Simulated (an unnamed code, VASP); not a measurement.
# PdPt (Pt-Pd stack, (111) layers) in two plane-wave programs

Wanted: the spread between two codes on one cell, functional and k mesh. The cell is taken from a series of runs on this material, whose earlier steps may have relaxed, scaled, displaced or heated it; both programs get it as it stands.

Calculated with the unnamed code; plane waves, with VASP 6.6.1 beside it; PBEsol.

## Step 1: Set-up

The cell holds 2 atoms: 1 Pt and 1 Pd. Its edges and angles: a = 2.654 Å, b = 2.654 Å, c = 28.292 Å, α = 90.0°, β = 90.0°, γ = 120.0°. It derives from PdPt. Vacuum lies along c.

Structure file:

```
Pt Pd
1.0
     2.65433    0.00000    0.00000
    -1.32716    2.29872    0.00000
     0.00000    0.00000   28.29178
Pt Pd
1 1
Direct
  0.00000 0.00000 0.19300
  0.33333 0.66667 0.27519
```

## Step 2: VASP: zone-centre phonons, PBEsol

Second derivatives magnify differences that forces hide, and they need a tight electronic threshold.

Lines of VASP's logs that name or quote its potential files are left out.

Input file INCAR:

```
SYSTEM = PdPt
PREC = Accurate
ENCUT = 500
EDIFF = 1E-08
NELM = 120
ISMEAR = -1
SIGMA = 0.1
LREAL = .FALSE.
ALGO = Normal
GGA = PS
NBANDS = 16
LASPH = .TRUE.
LORBIT = 11
LWAVE = .FALSE.
LCHARG = .FALSE.
ISIF = 2
LDIPOL = .TRUE.
IDIPOL = 3
DIPOL = 0.5 0.5 0.234
LVHAR = .TRUE.
IBRION = 8
GGA_COMPAT = .FALSE.
NELMDL = -8
KPAR = 2
```

Input file POSCAR:

```
PdPt
1.0
    2.6543320248     -0.0000027857      0.0000000000
   -1.3271635999      2.2987203564      0.0000000000
    0.0000000000      0.0000000000     28.2917840871
Pt Pd
1 1
Direct
    0.0000000000      0.0000000000      0.1929972709
    0.3333333333      0.6666666667      0.2751913014
```

Input file KPOINTS:

```
Automatic mesh
0
Gamma
24 24 1
0 0 0
```

PAW data sets: Pt and Pd (PBE family, release 64).

The run is started by

```
> mpirun -np 2 vasp_std
```

Numbers of over 12 decimals in the logs are rounded to 6 here.

What it wrote:

```text
[banner, memory and clock lines left out]
running    2 mpi-ranks, on    1 nodes
 distrk:  each k-point on    1 cores,    2 groups
 distr:  one band on    1 cores,    1 groups

 POSCAR found type information on POSCAR PtPd
 POSCAR found :  2 types and       2 ions
|                                                                             |
|               ----> ADVICE to this user running VASP <----                  |
|                                                                             |
|     You enforced a specific xc type in the INCAR file but a different       |
|     [... a line on the potential file left out ...]
|     I HOPE YOU KNOW WHAT YOU ARE DOING!                                     |
|                                                                             |

 LDA part: xc-table for (Slater+PW92), standard interpolation
 POSCAR, INCAR and KPOINTS ok, starting setup
 FFT: planning ... GRIDC
 FFT: planning ... GRID_SOFT
 FFT: planning ... GRID
 WAVECAR not read
 entering main loop
       N       E                     dE             d eps       ncg     rms          rms(c)
DAV:   1     0.125576988163E+03    0.12558E+03   -0.73939E+03  1968   0.925E+02
DAV:   2    -0.792132448605E+01   -0.13350E+03   -0.12455E+03  2744   0.188E+02
DAV:   3    -0.125585797080E+02   -0.46373E+01   -0.45368E+01  2248   0.430E+01
DAV:   4    -0.126202781405E+02   -0.61698E-01   -0.61563E-01  2976   0.490E+00
DAV:   5    -0.126210966332E+02   -0.81849E-03   -0.81839E-03  2552   0.466E-01
DAV:   6    -0.126211253512E+02   -0.28718E-04   -0.28718E-04  3144   0.687E-02
DAV:   7    -0.126211258205E+02   -0.46936E-06   -0.46950E-06  2656   0.563E-03
DAV:   8    -0.126211258494E+02   -0.28860E-07   -0.29120E-07  2536   0.842E-04    0.138E+01
DAV:   9    -0.138673164177E+02   -0.12462E+01   -0.23484E+01  2408   0.360E+01    0.165E+01
DAV:  10    -0.118862921361E+02    0.19810E+01   -0.92282E+00  2376   0.267E+01    0.604E+00
DAV:  11    -0.117576126018E+02    0.12868E+00   -0.83842E-01  2664   0.858E+00    0.163E+00
DAV:  12    -0.117449410424E+02    0.12672E-01   -0.35275E-02  2520   0.166E+00    0.486E-01
DAV:  13    -0.117431675157E+02    0.17735E-02   -0.14193E-02  2624   0.987E-01    0.220E-01
DAV:  14    -0.117425036332E+02    0.66388E-03   -0.40961E-03  2392   0.623E-01    0.101E-01
[...]
DAV:  24    -0.117425600493E+02   -0.27467E-05   -0.59958E-08  2480   0.104E-03    0.348E-04
DAV:  25    -0.117425642441E+02   -0.41947E-05   -0.19337E-07  2408   0.890E-04    0.264E-04
DAV:  26    -0.117425649176E+02   -0.67357E-06   -0.94826E-09  2320   0.246E-04    0.200E-04
DAV:  27    -0.117425654290E+02   -0.51137E-06   -0.12485E-08  2104   0.283E-04    0.532E-05
DAV:  28    -0.117425655104E+02   -0.81365E-07   -0.84835E-10  2232   0.909E-05    0.554E-05
DAV:  29    -0.117425655425E+02   -0.32160E-07   -0.41286E-10  1968   0.874E-05    0.257E-05
DAV:  30    -0.117425655538E+02   -0.11237E-07   -0.96848E-11  1848   0.500E-05    0.147E-05
DAV:  31    -0.117425655554E+02   -0.16116E-08   -0.14567E-11  1784   0.219E-05
   1 F= -.11742566E+02 E0= -.11684584E+02  d E =-.115963E+00
 Linear response reoptimize wavefunctions to high precision
DAV:   1    -0.117425655588E+02   -0.34804E-08   -0.15958E-11  2000   0.219E-05
DAV:   2    -0.117425655588E+02    0.40018E-10    0.61200E-12  1832   0.423E-06
 Linear response DOF=           4
 Linear response progress:
  Degree of freedom:   1/  4
       N       E                     dE             d eps       ncg     rms          rms(c)
RMM:   1    -0.222684419011E+00   -0.22268E+00   -0.22024E-01 15836   0.328E+00
RMM:   2    -0.221872747663E+00    0.81167E-03   -0.35333E-03 14237   0.422E-01    0.116E-01
RMM:   3    -0.221004121197E+00    0.86863E-03   -0.28656E-04 14551   0.114E-01    0.631E-02
RMM:   4    -0.220326485137E+00    0.67764E-03   -0.54479E-04 15099   0.130E-01    0.152E-02
RMM:   5    -0.220309586551E+00    0.16899E-04   -0.11511E-05 14920   0.247E-02    0.113E-02
RMM:   6    -0.220228177664E+00    0.81409E-04   -0.59012E-06 16235   0.151E-02    0.207E-02
RMM:   7    -0.220178550593E+00    0.49627E-04   -0.35068E-06 16212   0.114E-02    0.885E-04
RMM:   8    -0.220179344149E+00   -0.79356E-06   -0.29565E-08 16174   0.154E-03    0.437E-04
RMM:   9    -0.220180615243E+00   -0.12711E-05   -0.59317E-09 16470   0.519E-04    0.171E-04
RMM:  10    -0.220181129539E+00   -0.51430E-06   -0.20105E-08 16529   0.278E-04    0.642E-05
RMM:  11    -0.220180828975E+00    0.30056E-06    0.24875E-09 16603   0.918E-05    0.296E-05
RMM:  12    -0.220180591392E+00    0.23758E-06    0.57231E-10 16686   0.465E-05    0.687E-06
RMM:  13    -0.220180506969E+00    0.84423E-07   -0.94121E-11 16826   0.247E-05    0.327E-06
RMM:  14    -0.220180523546E+00   -0.16576E-07    0.63587E-10 16591   0.146E-05    0.166E-06
RMM:  15    -0.220180532568E+00   -0.90225E-08   -0.24812E-10 15613   0.129E-05    0.682E-07
 first order change of Fermi-energy   0.59676E-04
 force on displaced ion       1 direction 1 :  -0.556  -0.000   0.000
 Linear response progress:
  Degree of freedom:   2/  4
       N       E                     dE             d eps       ncg     rms          rms(c)
RMM:   1    -0.401027796418E+00   -0.40103E+00    0.10997E-01  5486   0.531E+00
RMM:   2    -0.379585279507E+00    0.21443E-01   -0.16970E-02  3372   0.106E+00    0.170E+00
RMM:   3    -0.969443546934E+00   -0.58986E+00   -0.65203E-01  3801   0.427E+00    0.764E+00
RMM:   4    -0.324221239929E+00    0.64522E+00   -0.31272E-01  3440   0.332E+00    0.727E-01
RMM:   5    -0.315257432126E+00    0.89638E-02   -0.92219E-03  3255   0.586E-01    0.974E-02
RMM:   6    -0.315607148771E+00   -0.34972E-03   -0.19435E-04  3343   0.949E-02    0.831E-02
RMM:   7    -0.316218764602E+00   -0.61162E-03   -0.72123E-05  3432   0.550E-02    0.116E-02
RMM:   8    -0.316331668448E+00   -0.11290E-03   -0.48748E-06  3363   0.146E-02    0.769E-03
RMM:   9    -0.316503733015E+00   -0.17206E-03   -0.12811E-05  3411   0.168E-02    0.310E-03
RMM:  10    -0.316559624926E+00   -0.55892E-04   -0.20174E-06  3458   0.542E-03    0.193E-03
RMM:  11    -0.316625400265E+00   -0.65775E-04   -0.35680E-06  3568   0.591E-03    0.945E-04
RMM:  12    -0.316632236042E+00   -0.68358E-05   -0.14942E-06  3532   0.312E-03    0.673E-04
RMM:  13    -0.316626233986E+00    0.60021E-05   -0.14757E-06  3616   0.264E-03    0.459E-04
RMM:  14    -0.316618689705E+00    0.75443E-05   -0.45114E-07  3606   0.104E-03    0.321E-04
RMM:  15    -0.316611099984E+00    0.75897E-05   -0.16850E-07  3648   0.819E-04    0.861E-05
RMM:  16    -0.316608644622E+00    0.24554E-05   -0.13030E-07  3568   0.271E-04    0.630E-05
RMM:  17    -0.316606350776E+00    0.22938E-05   -0.59155E-08  3621   0.197E-04    0.180E-05
RMM:  18    -0.316605776930E+00    0.57385E-06   -0.21782E-08  3591   0.954E-05    0.130E-05
RMM:  19    -0.316605521388E+00    0.25554E-06   -0.18171E-08  3584   0.581E-05    0.105E-05
RMM:  20    -0.316605824803E+00   -0.30341E-06   -0.83295E-09  3559   0.320E-05    0.130E-05
RMM:  21    -0.316606105283E+00   -0.28048E-06   -0.86085E-09  3498   0.193E-05    0.112E-05
 first order change of Fermi-energy   0.94121E+00
 force on displaced ion       1 direction 3 :  -0.000   0.000 -12.726
 Linear response progress:
  Degree of freedom:   3/  4
       N       E                     dE             d eps       ncg     rms          rms(c)
RMM:   1    -0.236561879982E+00   -0.23656E+00   -0.22472E-01 15803   0.339E+00
RMM:   2    -0.236314907636E+00    0.24697E-03   -0.34266E-03 13978   0.432E-01    0.872E-02
RMM:   3    -0.235857414057E+00    0.45749E-03   -0.15269E-04 14324   0.918E-02    0.483E-02
RMM:   4    -0.235435326968E+00    0.42209E-03   -0.32521E-04 14831   0.103E-01    0.131E-02
RMM:   5    -0.235417723525E+00    0.17603E-04   -0.41693E-06 14742   0.173E-02    0.106E-02
RMM:   6    -0.235345145860E+00    0.72578E-04   -0.45209E-06 16101   0.132E-02    0.171E-02
RMM:   7    -0.235278673811E+00    0.66472E-04   -0.30979E-06 16097   0.107E-02    0.274E-03
RMM:   8    -0.235286415703E+00   -0.77419E-05   -0.32164E-07 16012   0.350E-03    0.829E-04
RMM:   9    -0.235287474475E+00   -0.10588E-05   -0.11457E-07 16522   0.115E-03    0.320E-04
RMM:  10    -0.235287292850E+00    0.18162E-06   -0.10225E-06 16465   0.521E-04    0.664E-05
RMM:  11    -0.235286981964E+00    0.31089E-06   -0.49843E-07 16821   0.137E-04    0.495E-05
RMM:  12    -0.235286684046E+00    0.29792E-06   -0.75702E-08 16276   0.454E-05    0.282E-05
RMM:  13    -0.235286475839E+00    0.20821E-06   -0.15187E-09 16365   0.470E-05    0.464E-06
RMM:  14    -0.235286422271E+00    0.53569E-07    0.28715E-08 16939   0.213E-05    0.393E-06
RMM:  15    -0.235286449289E+00   -0.27019E-07   -0.16908E-08 16332   0.150E-05    0.785E-07
RMM:  16    -0.235286448857E+00    0.43244E-09   -0.13501E-08 14966   0.127E-05    0.290E-07
 first order change of Fermi-energy   0.17890E-03
 force on displaced ion       2 direction 1 :  -0.561   0.000  -0.000
 Linear response progress:
  Degree of freedom:   4/  4
       N       E                     dE             d eps       ncg     rms          rms(c)
RMM:   1    -0.391899983672E+00   -0.39190E+00    0.14261E-02  5523   0.536E+00
RMM:   2    -0.359167797220E+00    0.32732E-01   -0.17940E-02  3366   0.107E+00    0.167E+00
RMM:   3    -0.949503120294E+00   -0.59034E+00   -0.65350E-01  3766   0.423E+00    0.765E+00
RMM:   4    -0.305466290027E+00    0.64404E+00   -0.30016E-01  3409   0.327E+00    0.799E-01
RMM:   5    -0.295837512300E+00    0.96288E-02   -0.91856E-03  3266   0.594E-01    0.127E-01
RMM:   6    -0.296101232842E+00   -0.26372E-03   -0.20924E-04  3346   0.951E-02    0.635E-02
RMM:   7    -0.296650518637E+00   -0.54929E-03   -0.52559E-05  3423   0.458E-02    0.119E-02
RMM:   8    -0.296794447612E+00   -0.14393E-03   -0.48917E-06  3387   0.132E-02    0.685E-03
RMM:   9    -0.296947600513E+00   -0.15315E-03   -0.12709E-05  3426   0.166E-02    0.310E-03
RMM:  10    -0.297002494104E+00   -0.54894E-04   -0.18689E-06  3449   0.543E-03    0.217E-03
RMM:  11    -0.297053151104E+00   -0.50657E-04   -0.33463E-06  3569   0.565E-03    0.104E-03
RMM:  12    -0.297067004174E+00   -0.13853E-04   -0.21479E-06  3601   0.378E-03    0.596E-04
RMM:  13    -0.297059990948E+00    0.70132E-05   -0.12321E-06  3638   0.253E-03    0.413E-04
RMM:  14    -0.297053676557E+00    0.63144E-05   -0.24465E-07  3644   0.117E-03    0.344E-04
RMM:  15    -0.297049773651E+00    0.39029E-05   -0.21372E-07  3637   0.679E-04    0.105E-04
RMM:  16    -0.297047873380E+00    0.19003E-05   -0.51169E-08  3639   0.365E-04    0.583E-05
RMM:  17    -0.297046370724E+00    0.15027E-05    0.38777E-08  3602   0.174E-04    0.232E-05
RMM:  18    -0.297045554643E+00    0.81608E-06    0.26032E-08  3601   0.112E-04    0.189E-05
RMM:  19    -0.297045563858E+00   -0.92145E-08    0.83030E-09  3574   0.541E-05    0.148E-05
 first order change of Fermi-energy   0.14588E+00
 force on displaced ion       2 direction 3 :   0.000  -0.000  -0.128
 Linear response finished
```

From OUTCAR (step 2):

```text
ion  position               nearest neighbor table
   1  0.000  0.000  0.193-   2 2.78   2 2.78   2 2.78
   2  0.333  0.667  0.275-   1 2.78   1 2.78   1 2.78

  LATTYP: Found a hexagonal cell.
 ALAT       =     2.6543320248
 C/A-ratio  =    10.6587208468

 Subroutine GETGRP returns: Found  6 space group operations
 (whereof  6 operations were pure point group operations)

The static configuration has the point symmetry C_3v.

 Found     61 irreducible k-points:

   k-points           NKPTS =     61   k-points in BZ     NKDIM =     61   number of bands    NBANDS=     16

   dimension x,y,z NGX =    20 NGY =   20 NGZ =  210
   dimension x,y,z NGXF=    40 NGYF=   40 NGZF=  420

   ENCUT  =  500.0 eV  36.75 Ry    6.06 a.u.   4.84  4.84 51.58*2*pi/ulx,y,z

   NELECT =      20.0000    total number of electrons

 k-points in reciprocal lattice and weights: Automatic mesh
   0.00000000  0.00000000  0.00000000       0.002
   0.04166667 -0.00000000  0.00000000       0.010
   0.08333333 -0.00000000  0.00000000       0.010
   0.12500000 -0.00000000  0.00000000       0.010
   0.16666667 -0.00000000  0.00000000       0.010
   0.20833333 -0.00000000  0.00000000       0.010
   0.25000000 -0.00000000  0.00000000       0.010
   0.29166667 -0.00000000  0.00000000       0.010
   0.33333333 -0.00000000  0.00000000       0.010
[...]
0.33333333  0.29166667  0.00000000       0.021
   0.33333333  0.33333333  0.00000000       0.003

 dipolmoment           0.000000      0.000000     -0.015324 electrons x Angstroem

 average (electrostatic) potential at core
       1 -76.3234       2 -82.8353

  Total       -0.1043511     -0.1043511      0.0153276     -0.0000000      0.0000000     -0.0000000
  in kB       -0.9685143     -0.9685143      0.1422602     -0.0000000      0.0000000     -0.0000000
  external PRESSURE =      -0.5982561 kB  Pullay stress =       0.0000000 kB

  energy-cutoff  :      500.00
  volume of cell :      172.62
      direct lattice vectors                 reciprocal lattice vectors
     2.654332025 -0.000002786  0.000000000     0.376742848  0.217512057  0.000000000
    -1.327163600  2.298720356  0.000000000     0.000000457  0.435024906  0.000000000
     0.000000000  0.000000000 28.291784087     0.000000000  0.000000000  0.035345951

 POSITION                                       TOTAL-FORCE (eV/Angst)
 -----------------------------------------------------------------------------------
      0.00000      0.00000      5.46024         0.000000     -0.000000     -0.014083
      0.00000      1.53248      7.78565        -0.000000      0.000000      0.014083
 -----------------------------------------------------------------------------------
    total drift:                               -0.000000     -0.000000     -0.000009

 Eigenvectors and eigenvalues of the dynamical matrix
 ----------------------------------------------------

   1 f  =    4.640793 THz    29.158965 2PiTHz  154.800207 cm-1    19.192771 meV
             X         Y         Z           dx          dy          dz
      0.000000  0.000000  5.460237     0.000000   -0.000000    0.889695
      0.000002  1.532479  7.785653     0.000000    0.000000   -0.456554

   2 f  =    1.409107 THz     8.853680 2PiTHz   47.002749 cm-1     5.827595 meV
             X         Y         Z           dx          dy          dz
      0.000000  0.000000  5.460237    -0.492499   -0.329350   -0.000000
      0.000002  1.532479  7.785653     0.669652    0.447817    0.000000

   3 f  =    1.409107 THz     8.853680 2PiTHz   47.002749 cm-1     5.827595 meV
             X         Y         Z           dx          dy          dz
      0.000000  0.000000  5.460237    -0.329350    0.492499    0.000000
      0.000002  1.532479  7.785653     0.447817   -0.669652   -0.000000

   4 f/i=    0.002865 THz     0.018003 2PiTHz    0.095575 cm-1     0.011850 meV
             X         Y         Z           dx          dy          dz
      0.000000  0.000000  5.460237    -0.803929   -0.051688   -0.000000
      0.000002  1.532479  7.785653    -0.591254   -0.038015   -0.000000

   5 f/i=    0.002865 THz     0.018003 2PiTHz    0.095575 cm-1     0.011850 meV
             X         Y         Z           dx          dy          dz
      0.000000  0.000000  5.460237     0.051688   -0.803929   -0.000000
      0.000002  1.532479  7.785653     0.038015   -0.591254   -0.000000

   6 f/i=    2.302265 THz    14.465558 2PiTHz   76.795296 cm-1     9.521399 meV
             X         Y         Z           dx          dy          dz
      0.000000  0.000000  5.460237     0.000000   -0.000000    0.456554
      0.000002  1.532479  7.785653     0.000000   -0.000000    0.889695

 ELASTIC MODULI CONTR FROM IONIC RELAXATION (kBar)
 Direction    XX          YY          ZZ          XY          YZ          ZX
 --------------------------------------------------------------------------------
 XX         -14.2193     -7.0716     18.5558     -0.0000      7.9662     -0.0000
 YY          -7.0716    -14.2193     18.5558     -0.0000     -7.9662      0.0000
 ZZ          18.5558     18.5558    -32.3440      0.0000      0.0000     -0.0000
 XY          -0.0000     -0.0000      0.0000     -3.5738     -0.0000     -6.6697
 YZ           7.9662     -7.9662      0.0000     -0.0000    -17.7571      0.0000
 ZX          -0.0000      0.0000     -0.0000     -6.6697      0.0000    -12.4474
 --------------------------------------------------------------------------------

 vacuum level on the upper side and lower side of the slab         2.518         2.972
```

Energies printed during the response cycles are not total energies of the cell. The PAW data sets were made with PBE, which is usual practice but a small mismatch for other functionals.

## A fault in the set-up: the dipole correction in a response run

The input of VASP's phonon run in step 2 combines linear response (IBRION = 8) with the dipole correction (LDIPOL). VASP doesn't warn of that, but in this version the combination can spoil the modes that move atoms along the normal. The modes show it: a free slab can be moved in any direction at no cost, so three of them must be zero, yet only two lie within 10 cm⁻¹ of zero.

The rerun leaves the dipole correction out. Changes to INCAR:

```diff
-LDIPOL = .TRUE.
-IDIPOL = 3
-DIPOL = 0.5 0.5 0.234
-LVHAR = .TRUE.
-KPAR = 2
+KPAR = 8
```

KPAR shares the k points among the ranks. Before and after:

| run | LDIPOL |
| --- | --- |
| first run | on |
| rerun | off |
| finite displacements | on |

The modes in cm⁻¹, with imaginary ones negative and each column sorted, so that a row need not be the same vibration throughout:

| no. | first run | rerun | finite displacements |
| --- | --- | --- | --- |
| 1 | -76.8 | -0.1 | -0.1 |
| 2 | -0.1 | -0.1 | 0.0 |
| 3 | -0.1 | -0.1 | 0.0 |
| 4 | 47.0 | 47.0 | 46.9 |
| 5 | 47.0 | 47.0 | 46.9 |
| 6 | 154.8 | 159.4 | 159.3 |

Finite displacements (IBRION = 6) are an independent check, and do work with the dipole correction. Row by row, the rerun and that check differ by at most 0.1 cm⁻¹. The first run was on 2 MPI ranks of Intel Xeon Platinum 8375C at 2.90GHz (Ice Lake), shared host. The new runs used another build of VASP 6.6.1, on 8 MPI ranks of AMD EPYC (Zen 3) in a virtual machine, shared host.

Row by row, the first run and the rerun differ most at no. 1 (-76.8 against -0.1 cm⁻¹). The new values replace the first ones. The other numbers above are still those of the first settings.

[end of part 1 of 2]

[Lines on the potential files, build, host, timing and source positions are cut from VASP's logs without a mark.]

[Logs are printed without paths, hosts, clocks, repeated set-up lines and the standing remarks that a program may print on its own settings, such as how far it seeks lower states.]

[Hosts, paths, dates, database ids (printed as entryN), source tags and the programs' standing remarks are cut or masked in the printed files.]

[VASP runs that did not converge can be left out without a line of their own.]
